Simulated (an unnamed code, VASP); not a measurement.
# CaF2 (Fluorite) in two plane-wave programs

One calculation is typed for both programs; each brings its own data sets. How far apart do they land? Valence electrons are named where the data sets of a main pair hold unlike numbers.

Method: plane waves, with VASP 6.6.1 beside it; PBE, in the unnamed code.

### Step 1. Set-up

It takes space group Fm-3m (No. 225, cubic). Conventional cell: a = 5.462 Å, b = 5.462 Å, c = 5.462 Å, α = 90.00°, β = 90.00°, γ = 90.00°. Nearest to Ca lie 8 F at 2.37 Å. Nearest to F lie 4 Ca at 2.37 Å. Farther neighbours and most contacts between anions are not listed.

### Step 2. The unnamed code: band structure, PBE

The unnamed code runs on its default PAW (the set named soft_2) files.

Levels along a path test the potential and the projectors away from the mesh points.

The input, input.yaml:

```yaml
crystal:
  lattice:
    - [0.0, 2.731, 2.731]
    - [2.731, 0.0, 2.731]
    - [2.731, 2.731, 0.0]
  atoms:
    - { symbol: Ca, position: [0.0, 0.0, 0.0] }
    - { symbol: F, position: [0.75, 0.75, 0.75] }
    - { symbol: F, position: [0.25, 0.25, 0.25] }
hamiltonian:
  xc: pbe
  pseudopotentials: { kind: paw }
kpoints:
  mp_grid: { grid: [6, 6, 6] }
  band_path:
    path:
      - [0.0, 0.0, 0.0]
      - [0.18182, 0.0, 0.18182]
      - [0.36364, 0.0, 0.36364]
      - [0.5, 0.0, 0.5]
      - [0.5, 0.09091, 0.59091]
      - [0.5, 0.18182, 0.68182]
      - [0.5, 0.25, 0.75]
      - [0.45455, 0.29545, 0.75]
      - [0.40909, 0.34091, 0.75]
      - [0.375, 0.375, 0.75]
      - [0.20455, 0.20455, 0.40909]
      - [0.06818, 0.06818, 0.13636]
      - [0.04545, 0.04545, 0.04545]
      - [0.22727, 0.22727, 0.22727]
      - [0.40909, 0.40909, 0.40909]
      - [0.51136, 0.47727, 0.51136]
      - [0.55682, 0.38636, 0.55682]
      - [0.60227, 0.29545, 0.60227]
      - [0.61364, 0.25, 0.63636]
      - [0.56818, 0.25, 0.68182]
      - [0.51136, 0.25, 0.73864]
      - [0.5, 0.29545, 0.70455]
      - [0.5, 0.38636, 0.61364]
      - [0.5, 0.47727, 0.52273]
      - [0.47727, 0.47727, 0.54545]
      - [0.43182, 0.43182, 0.63636]
      - [0.38636, 0.38636, 0.72727]
      - [0.60227, 0.20455, 0.60227]
      - [0.55682, 0.11364, 0.55682]
      - [0.5, 0.0, 0.5]
    npoints: 1
scf:
  occupations: { method: gaussian, width: 0.01 }
  n_extra_bands: 7
output:
  forces: true
  stress: true
  eigenvalues: true
  write_density: true
  write_potential: true
  elf: true
  volumetric_format: npy
```

The run is started by

```bash
> dft run input.yaml --threads 2 --pin off --max-ram 4608MiB --backend cpu --events-out ev --progress --plain --runs-dir out
```

Numbers of over 12 decimals in the logs are rounded to 6 here.

Log:

```text
scf.n_extra_bands = 7 over 12 filled bands (N_el = 24.0): the run solves 19 bands
Engine: dft, aarch64-unknown-linux-gnu
Pseudopotentials: kind: paw
Pseudopotential: Ca, paw, valence charge 10, recommended cutoff 420 eV (normal), Ca.paw
Pseudopotential: F, paw, valence charge 7, recommended cutoff 420 eV (normal), F.paw
Functional definition: PBE
  parameter kappa = 0.804
  parameter beta = 0.066725
  exchange = pbe_x(kappa = kappa, mu = beta*pi^2/3)
  correlation = pbe_c(beta = beta)
Crystal: 3 atoms, lattice volume = 40.738 Å³
Basis set: ecut = 420 eV, 821 PW (Γ), exchange–correlation on 54×54×54 points (8 copies of the dense FFT grid, shifted against one another)
Bands: 19, of which v1, the nominal top of the filled ones, is band 12 counted from 1 (11 counted from 0)
Symmetry: 48 space group operations
Space group: Fm-3m (ITA 225), of the structure as read, at distance tolerance 3.4e-5 Å
k-points: 16 of 216
Non-local potential: Ca, projectors of the file, l = 0: 3, l = 1: 2, l = 2: 2
Non-local potential: F, projectors of the file, l = 0: 2, l = 1: 2, l = 2: 1
PAW form: soft (Blöchl's): semilocal exchange-correlation on the pseudo side does not see the compensation charge
PAW one-centre angular grid: Ca, 110 points (default); XC on 64 Gauss nodes
PAW one-centre angular grid: F, 110 points (default); XC on 64 Gauss nodes
Initial density: superposition of atomic densities (neutral atoms: chi_scale 0, normalization atom), corrected by the library's trained network
Initial wavefunctions: pseudopotential atomic-orbital guess
Functional: x = pbe(κ = 0.804, μ = 0.219515), c = pbe(β = 0.066725)
SCF iter   1: F=—  HF=-3439.803403 eV  |F-HF|=—  |Δ(HF+E_count)|=         —  Δρ=1.09e-3  dr2=3.48e-4  ethr=1.77e-3  ⟨swp⟩=7.2  Hψ=1838  notcnv=0
preconditioner: auto → none  [insulator: Δε(μ)=7.307 eV  Ē_g=19.753 eV  σ=0.010 eV  W_gap=1.00  n_scr=14 (ndim 8)  ℏωp=27.3 eV  f_vac=0.118  D(μ)=0.00/eV (n_scr^D=0)  ε∞_Penn≈2.9]
SCF iter   2: F=—  HF=-3439.803842 eV  |F-HF|=—  |Δ(HF+E_count)|=   4.39e-4  Δρ=1.49e-3  dr2=6.61e-4  ethr=1.45e-6  ⟨swp⟩=2.0  Hψ=710  notcnv=0  defer=20
SCF iter   3: F=—  HF=-3439.803699 eV  |F-HF|=—  |Δ(HF+E_count)|=   1.42e-4  Δρ=5.06e-4  dr2=8.80e-5  ethr=1.45e-6  ⟨swp⟩=2.1  Hψ=483  notcnv=0  defer=20
SCF iter   4: F=—  HF=-3439.803459 eV  |F-HF|=—  |Δ(HF+E_count)|=   2.40e-4  Δρ=1.27e-4  dr2=5.51e-6  ethr=3.67e-7  ⟨swp⟩=2.2  Hψ=496  notcnv=0  defer=20
iter 5 did not close the SCF: its close was put off for the readings that it lacked (scf_convergence_deferred on its scf_iter line)
SCF iter   5: F=-3439.803463 eV  HF=-3439.803463 eV  |F-HF|=2.60e-8  |Δ(HF+E_count)|=   3.53e-6  Δρ=1.23e-5  dr2=4.85e-8  ethr=2.29e-8  ⟨swp⟩=2.0  Hψ=384  notcnv=0  defer=20
SCF iter   6: F=-3439.803463 eV  HF=-3439.803463 eV  |F-HF|=1.60e-8  |Δ(HF+E_count)|=   5.90e-9  Δρ=7.49e-6  dr2=2.02e-8  ethr=2.02e-10  ⟨swp⟩=8.9  Hψ=1829  notcnv=0
SCF 1 converged in 6 iterations: F = -3439.803463 eV  dr2 = 2.02e-8
  greatest PAW one-centre occupation: 0.995 electrons in one spin orbital (limit 2), on the Ca atom at site 0 (counted from 0), in its partial waves of l = 0
NSCF: frozen V_eff on 30 k-points
SCF converged after 6 iterations
Free energy (F): -3439.803463 eV
Harris-Foulkes:  -3439.803463 eV  (|F-HF|=1.60e-8)
Internal energy: -3439.803463 eV  (E = F + TS)
E sigma→0 (E₀):  -3439.803463 eV
Fermi energy:    6.976934 eV
--- Per-component energies (eV) ---
  E_band       = -186.472107
  E_kinetic    = 694.017295
  E_local      = -1788.704051  (includes V_loc(G=0)·N_el)
  E_nonlocal   = 210.139418
  E_hartree    = 636.783590
  E_xc         = -299.059671
  E_vxc        = -378.627503  (∫ρ·V_xc dr)
  E_paw        = -1259.593788  (= ΣΔE_a)
  E_vpaw       = -196.872182  (= ΣTr[D̂ρ^β])
  E_aug_tail   = 0.004108  (compensation charges beyond the density's cutoff)
  E_ewald      = -1633.390363
  E_smearing   = -0.000000  (= −TS)
  E_closure    = 0.000000  (closes the sum)
  Σ components = -3439.803463   (vs F -3439.803463, Δ=0.00e0)
--- Forces (eV/Å), atoms counted from 1 ---
  atom   1  Ca    -0.00000000     0.00000000     0.00000000
  atom   2  F     -0.00000000    -0.00000000    -0.00000000
  atom   3  F     -0.00000000    -0.00000000     0.00000000
  max |Σ_I F_I| component: 8.10e-18 eV/Å
--- Stress (GPa, compression-positive) ---
        2.205881       0.000000       0.000000
       -0.000000       2.205881       0.000000
        0.000000       0.000000       2.205881
  P = ⅓ Tr σ = 2.2059 GPa (22.059 kbar)
--- Band table (eV; the first three rows and the last of 16) ---
  k-point 0: bands = [... 8 lower, 1.2230, 3.0720, 3.0720, 3.0720, 10.6272, 12.4973, 12.4973, 14.5514, ... 3 higher]
  k-point 1: bands = [... 8 lower, 1.4388, 2.7735, 2.9489, 2.9489, 11.3000, 12.5525, 12.5525, 14.3142, ... 3 higher]
  k-point 2: bands = [... 8 lower, 1.8555, 2.2845, 2.6733, 2.6733, 12.5037, 12.6602, 12.6602, 14.1250, ... 3 higher]
  k-point 15: bands = [... 8 lower, 1.9754, 2.6161, 3.0227, 3.2650, 11.6802, 13.0259, 13.1743, 13.5996, ... 3 higher]
```

Wall time 1.6 s (2 threads of Arm Neoverse N1, shared host); peak memory 0.27 GiB.

In the SCF lines HF is the Harris–Foulkes energy and dr2 the Hartree energy of the density residual, in eV; the loop may stop once dr2 is under the threshold and the program's other checks hold. Hψ counts applications of the Hamiltonian.

### Step 3. VASP: band structure, PBE

The same cell, functional, mesh and smearing now go to VASP, with its own data sets.

Lines of VASP's logs that name or quote its potential files are left out.

The input, INCAR:

```
SYSTEM = CaF2
PREC = Accurate
ENCUT = 520
EDIFF = 1E-08
NELM = 100
ISMEAR = 0
SIGMA = 0.01
LREAL = .FALSE.
ALGO = Normal
GGA = PE
NBANDS = 18
LORBIT = 11
LWAVE = .TRUE.
LCHARG = .FALSE.
KPAR = 8
```

The input, POSCAR:

```
CaF2
1.0
    0.0000000000      2.7310000000      2.7310000000
    2.7310000000      0.0000000000      2.7310000000
    2.7310000000      2.7310000000      0.0000000000
Ca F
1 2
Direct
    0.0000000000      0.0000000000      0.0000000000
    0.7500000000      0.7500000000      0.7500000000
    0.2500000000      0.2500000000      0.2500000000
```

The input, KPOINTS:

```
Automatic mesh
0
Gamma
6 6 6
0 0 0
```

The input, KPOINTS_OPT:

```
Line mode
12
Line-mode
Reciprocal
  0.00000000   0.00000000   0.00000000 GAMMA
  0.50000000   0.00000000   0.50000000 X

  0.50000000   0.00000000   0.50000000 X
  0.50000000   0.25000000   0.75000000 W

  0.50000000   0.25000000   0.75000000 W
  0.37500000   0.37500000   0.75000000 K

  0.37500000   0.37500000   0.75000000 K
  0.00000000   0.00000000   0.00000000 GAMMA

  0.00000000   0.00000000   0.00000000 GAMMA
  0.50000000   0.50000000   0.50000000 L

  0.50000000   0.50000000   0.50000000 L
  0.62500000   0.25000000   0.62500000 U

  0.62500000   0.25000000   0.62500000 U
  0.50000000   0.25000000   0.75000000 W

  0.50000000   0.25000000   0.75000000 W
  0.50000000   0.50000000   0.50000000 L

  0.50000000   0.50000000   0.50000000 L
  0.37500000   0.37500000   0.75000000 K

  0.62500000   0.25000000   0.62500000 U
  0.50000000   0.00000000   0.50000000 X
```

PAW data sets: Ca_sv_GW and F_GW (PBE family, release 64).

The run is started by

```bash
> mpirun -np 8 vasp_std
```

Log:

```text
[banner, memory and clock lines left out]
running    8 mpi-ranks, on    1 nodes
 distrk:  each k-point on    1 cores,    8 groups
 distr:  one band on    1 cores,    1 groups

 POSCAR found type information on POSCAR CaF
 POSCAR found :  2 types and       3 ions
|                                                                             |
|           W    W    AA    RRRRR   N    N  II  N    N   GGGG   !!!           |
|           W    W   A  A   R    R  NN   N  II  NN   N  G    G  !!!           |
|           W    W  A    A  R    R  N N  N  II  N N  N  G       !!!           |
|           W WW W  AAAAAA  RRRRR   N  N N  II  N  N N  G  GGG   !            |
|           WW  WW  A    A  R   R   N   NN  II  N   NN  G    G                |
|           W    W  A    A  R    R  N    N  II  N    N   GGGG   !!!           |
|                                                                             |
|     For optimal performance we recommend to set                             |
|       NCORE = 2 up to number-of-cores-per-socket                            |
|     NCORE specifies how many cores store one orbital (NPAR=cpu/NCORE).      |
|     This setting can greatly improve the performance of VASP for DFT.       |
|     The default, NCORE=1 might be grossly inefficient on modern             |
|     multi-core architectures or massively parallel machines. Do your [...]  |
|     Unfortunately you need to use the default for GW and RPA                |
|     calculations (for HF NCORE is supported but not extensively tested      |
|     yet).                                                                   |
|                                                                             |

 LDA part: xc-table for (Slater+PW92), standard interpolation
 POSCAR, INCAR and KPOINTS ok, starting setup
 FFT: planning ... GRIDC
 FFT: planning ... GRID_SOFT
 FFT: planning ... GRID
 WAVECAR not read
 entering main loop
       N       E                     dE             d eps       ncg     rms          rms(c)
DAV:   1     0.326990623053E+03    0.32699E+03   -0.12631E+04   576   0.136E+03
DAV:   2     0.102128183844E+01   -0.32597E+03   -0.31233E+03   834   0.504E+02
DAV:   3    -0.249906650302E+02   -0.26012E+02   -0.25816E+02   822   0.164E+02
[... 6 lines left out ...]
DAV:  10    -0.223034661913E+02   -0.52122E-03   -0.25808E-03   712   0.695E-01    0.422E-02
DAV:  11    -0.223036092462E+02   -0.14305E-03   -0.15057E-04   766   0.145E-01    0.309E-02
DAV:  12    -0.223036140422E+02   -0.47959E-05   -0.15721E-05   706   0.381E-02    0.409E-03
DAV:  13    -0.223036157838E+02   -0.17416E-05   -0.33521E-06   832   0.164E-02    0.245E-03
DAV:  14    -0.223036158055E+02   -0.21697E-07   -0.43715E-07   710   0.666E-03    0.145E-03
DAV:  15    -0.223036158196E+02   -0.14120E-07   -0.13189E-08   726   0.113E-03    0.426E-04
DAV:  16    -0.223036158214E+02   -0.18158E-08   -0.11949E-09   514   0.404E-04
   1 F= -.22303616E+02 E0= -.22303616E+02  d E =-.201384E-24
 Start KPOINTS_OPT (optional k-point list driver)
k-point batch [1-16\120]
       N       E                     dE             ncg
DAV:   1     0.146426709462E+04   -0.80071E+04      576
DAV:   2    -0.318245597746E+04   -0.46467E+04      686
DAV:   3    -0.385718384845E+04   -0.67473E+03      892
DAV:   4    -0.387542856332E+04   -0.18245E+02      840
DAV:   5    -0.387570787825E+04   -0.27931E+00      840
DAV:   6    -0.387571018108E+04   -0.23028E-02      832
DAV:   7    -0.387571020754E+04   -0.26464E-04      844
DAV:   8    -0.387571020784E+04   -0.29494E-06      800
DAV:   9    -0.387571020784E+04   -0.25707E-08      666
[...]
k-point batch [113-120\120]
       N       E                     dE             ncg
DAV:   1     0.807048406650E+04   -0.65817E+04      288
DAV:   2     0.578302699379E+04   -0.22875E+04      364
DAV:   3     0.545267519443E+04   -0.33035E+03      448
DAV:   4     0.544416706596E+04   -0.85081E+01      416
DAV:   5     0.544407656970E+04   -0.90496E-01      440
DAV:   6     0.544407449305E+04   -0.20766E-02      416
DAV:   7     0.544407447065E+04   -0.22399E-04      448
DAV:   8     0.544407447024E+04   -0.40771E-06      384
DAV:   9     0.544407447024E+04   -0.28213E-08      380
 writing wavefunctions
```

Parts of OUTCAR (step 3):

```text
ion  position               nearest neighbor table
   1  0.000  0.000  0.000-   2 2.37   2 2.37   2 2.37   2 2.37   3 2.37   3 2.37   3 2.37   3 2.37

  LATTYP: Found a face centered cubic cell.
 ALAT       =     5.4620000000

 Subroutine GETGRP returns: Found 48 space group operations
 (whereof 48 operations were pure point group operations)

The static configuration has the point symmetry O_h .

 Found     16 irreducible k-points:

   k-points           NKPTS =     16   k-points in BZ     NKDIM =     16   number of bands    NBANDS=     18

   dimension x,y,z NGX =    30 NGY =   30 NGZ =   30
   dimension x,y,z NGXF=    60 NGYF=   60 NGZF=   60

   ENCUT  =  520.0 eV  38.22 Ry    6.18 a.u.   7.18  7.18  7.18*2*pi/ulx,y,z

   NELECT =      24.0000    total number of electrons

 k-points in reciprocal lattice and weights: Automatic mesh
   0.00000000  0.00000000  0.00000000       0.005
   0.16666667  0.00000000  0.00000000       0.037
   0.33333333  0.00000000  0.00000000       0.037
   0.50000000  0.00000000  0.00000000       0.019
   0.16666667  0.16666667  0.00000000       0.028
   0.33333333  0.16666667  0.00000000       0.111
   0.50000000  0.16666667  0.00000000       0.111
  -0.33333333  0.16666667  0.00000000       0.111
  -0.16666667  0.16666667  0.00000000       0.056
[...]
-0.33333333  0.33333333  0.16666667       0.111
  -0.33333333  0.50000000  0.16666667       0.056

 average (electrostatic) potential at core
       1 -94.3763       2-110.5074       3-110.5074

 E-fermi :   1.0596

 k-point     1 :       0.0000    0.0000    0.0000
  band No.  band energies     occupation
    ...
      8      -1.1117      2.00000
      9      -1.1117      2.00000
     10       0.7390      2.00000
     11       0.7390      2.00000
     12       0.7390      2.00000
     13       8.2874      0.00000
     14      10.1642      0.00000
     15      10.1642      0.00000
     16      12.2203      0.00000
     17      12.2204      0.00000
    ...

 k-point     2 :       0.1667    0.0000    0.0000
  band No.  band energies     occupation
    ...
      8      -0.9906      2.00000
      9      -0.8969      2.00000
     10       0.4388      2.00000
     11       0.6138      2.00000
     12       0.6138      2.00000
     13       8.9591      0.00000
     14      10.2195      0.00000
     15      10.2195      0.00000
     16      11.9823      0.00000
     17      12.1522      0.00000
    ...

 k-point     3 :       0.3333    0.0000    0.0000
  band No.  band energies     occupation
    ...
      8      -0.7063      2.00000
      9      -0.4822      2.00000
     10      -0.0501      2.00000
     11       0.3370      2.00000
     12       0.3370      2.00000
     13      10.1627      0.00000
     14      10.3277      0.00000
     15      10.3277      0.00000
     16      11.7908      0.00000
     17      12.0169      0.00000
    ...

  Total       -0.3047610     -0.3047610     -0.3047610      0.0000000      0.0000000      0.0000000
  in kB      -11.9860156    -11.9860156    -11.9860156      0.0000000      0.0000000      0.0000000
  external PRESSURE =     -11.9860156 kB  Pullay stress =       0.0000000 kB

  energy-cutoff  :      520.00
  volume of cell :       40.74
      direct lattice vectors                 reciprocal lattice vectors
     0.000000000  2.731000000  2.731000000    -0.183083120  0.183083120  0.183083120
     2.731000000  0.000000000  2.731000000     0.183083120 -0.183083120  0.183083120
     2.731000000  2.731000000  0.000000000     0.183083120  0.183083120 -0.183083120

 POSITION                                       TOTAL-FORCE (eV/Angst)
 -----------------------------------------------------------------------------------
      0.00000      0.00000      0.00000         0.000000      0.000000      0.000000
      4.09650      4.09650      4.09650         0.000000      0.000000      0.000000
      1.36550      1.36550      1.36550        -0.000000     -0.000000     -0.000000
 -----------------------------------------------------------------------------------
    total drift:                                0.000000     -0.000000      0.000000

  FREE ENERGIE OF THE ION-ELECTRON SYSTEM (eV)
  ---------------------------------------------------
  free  energy   TOTEN  =       -22.3036158214 eV

  energy  without entropy=      -22.3036158214  energy(sigma->0) =      -22.30361582

 total charge
# of ion       s       p       d       tot
------------------------------------------
    1        2.128   5.933   0.238   8.299
    2        1.685   4.179   0.000   5.864
    3        1.685   4.179   0.000   5.864
--------------------------------------------------
tot          5.498  14.290   0.238  20.027

[... 3 further parts left out ...]
```

The run ends at a pressure of -1.20 GPa.

### Step 4. Differences

Known differences besides the potentials themselves: the cutoff is 420 eV in the unnamed code and 520 eV in VASP; VASP leaves aspherical gradient terms in its spheres out (LASPH is not set), the unnamed code keeps them. Total energies have different zeros and are not compared.

The two programs side by side:

```tsv
quantity	unnamed code	VASP	difference
gap over the path points (eV)	7.301	7.297	+0.004
```

Levels at points of the path, from each program's valence-band top (eV; 4 filled, then empty):

```tsv
k (reciprocal lattice)	unnamed code	VASP
0.000 0.000 0.000	-2.10 -0.26 -0.26 -0.26 7.30 9.17 9.17	-2.10 -0.25 -0.25 -0.25 7.30 9.17 9.17
0.182 0.000 0.182	-1.56 -1.09 -0.24 -0.24 8.32 9.10 9.41	-1.56 -1.09 -0.24 -0.24 8.32 9.11 9.41
0.364 0.000 0.364	-1.75 -0.42 -0.31 -0.31 8.33 9.89 9.90	-1.76 -0.42 -0.31 -0.31 8.34 9.89 9.91
0.500 0.000 0.500	-1.65 -0.36 -0.36 0.00 8.13 9.52 10.08	-1.65 -0.36 -0.36 0.00 8.13 9.52 10.09
0.500 0.091 0.591	-1.55 -0.47 -0.34 -0.02 8.21 9.57 10.00	-1.56 -0.47 -0.34 -0.02 8.21 9.57 10.00
0.500 0.182 0.682	-1.30 -0.77 -0.30 -0.07 8.38 9.73 9.82	-1.30 -0.77 -0.29 -0.07 8.38 9.74 9.82
0.500 0.250 0.750	-1.04 -1.04 -0.28 -0.09 8.45 9.75 9.94	-1.04 -1.04 -0.28 -0.09 8.45 9.75 9.94
0.455 0.295 0.750	-1.23 -0.86 -0.30 -0.10 8.43 9.76 9.81	-1.23 -0.86 -0.30 -0.10 8.43 9.77 9.81
0.409 0.341 0.750	-1.42 -0.70 -0.39 -0.10 8.39 9.73 9.80	-1.42 -0.70 -0.39 -0.10 8.39 9.73 9.80
0.375 0.375 0.750	-1.50 -0.64 -0.44 -0.10 8.38 9.71 9.81	-1.51 -0.64 -0.44 -0.10 8.38 9.71 9.82
```

Among the levels compared at these points, filled levels agree within 4 meV and empty ones within 6 meV. Not compared: the pressure (VASP's GW data sets at this cutoff don't carry it).

### Step 5. Further runs

Further runs change the set-up of one program: the unnamed code's method, potentials or start, or VASP's data sets, cutoff or form of LDA. The table gives that difference for each run.

```tsv
run	gap over the path points (eV)
as above	0.0039
The unnamed code's all-electron LAPW method	-0.0037
The unnamed code's larger PAW set (cutoff 1300 eV)	-0.0025
norm-conserving potentials (cutoff 1320 eV)	-0.0096
```

Wall times of the further runs, in the table's order: the unnamed code 9.4 s, the unnamed code 6.7 s and the unnamed code 5.6 s, on 2 threads of Arm Neoverse N1, shared host.

### Rerun: too low a cutoff for the pressure

VASP's single point in step 3 has ENCUT = 520 eV. The stress converges more slowly with the cutoff than energy differences do. VASP takes it at a fixed set of plane waves, and what an incomplete set leaves out, the Pulay stress, makes the pressure too low and a relaxed cell too small. VASP doesn't warn of that.

Below, "first run" is VASP's single point in step 3. The reruns raise the cutoff. Changes from the first run's INCAR to the rerun's:

```diff
-ENCUT = 520
+ENCUT = 1300
```

The runs side by side:

| run | ENCUT (eV) | pressure (GPa) | gap (eV) |
| --- | --- | --- | --- |
| first run | 520 | -1.20 | 7.297 |
| the same again | 520 | -1.20 | 7.297 |
| test | 680 | 1.76 | 7.290 |
| test | 830 | 1.61 | 7.293 |
| test | 1040 | 1.98 | 7.293 |
| rerun | 1300 | 1.98 | 7.293 |

The last two rows agree within 0.001 eV and 0.01 GPa, so the tabulated values have converged to about that. From 1040 eV on, VASP warns "PSMAXN for non-local potential too small": the cutoff passes the end of the projectors' tables, which is a reason not to raise it further than needed. The first run was on 8 MPI ranks of Intel Xeon 6975P-C (Granite Rapids), shared host. The later ones used another build of VASP 6.6.1, on AMD EPYC (Zen 3 and Zen 4) in virtual machines on shared hosts, so their times compare only roughly.

The following had the same fault, and got the rerun's setting too:

| run | quantity | first | rerun |
| --- | --- | --- | --- |
| PBE single point, POSCAR's first vector 3.900 Å (log not printed here) | pressure (GPa) | -3.45 | -0.42 |

The pressure goes from -1.20 to 1.98 GPa. This run's gap moves by 3.4 meV. The new pressure replaces the first one wherever that is printed or used.

(Continued in part 2 of 2.)

[Lines on the potential files, build, host, timing and source positions are cut from VASP's logs without a mark.]

[Logs are printed without paths, hosts, clocks, repeated set-up lines and the standing remarks that a program may print on its own settings, such as how far it seeks lower states.]

[Hosts, paths, dates, database ids (printed as entryN), source tags and the programs' standing remarks are cut or masked in the printed files.]

[VASP runs that did not converge can be left out without a line of their own.]
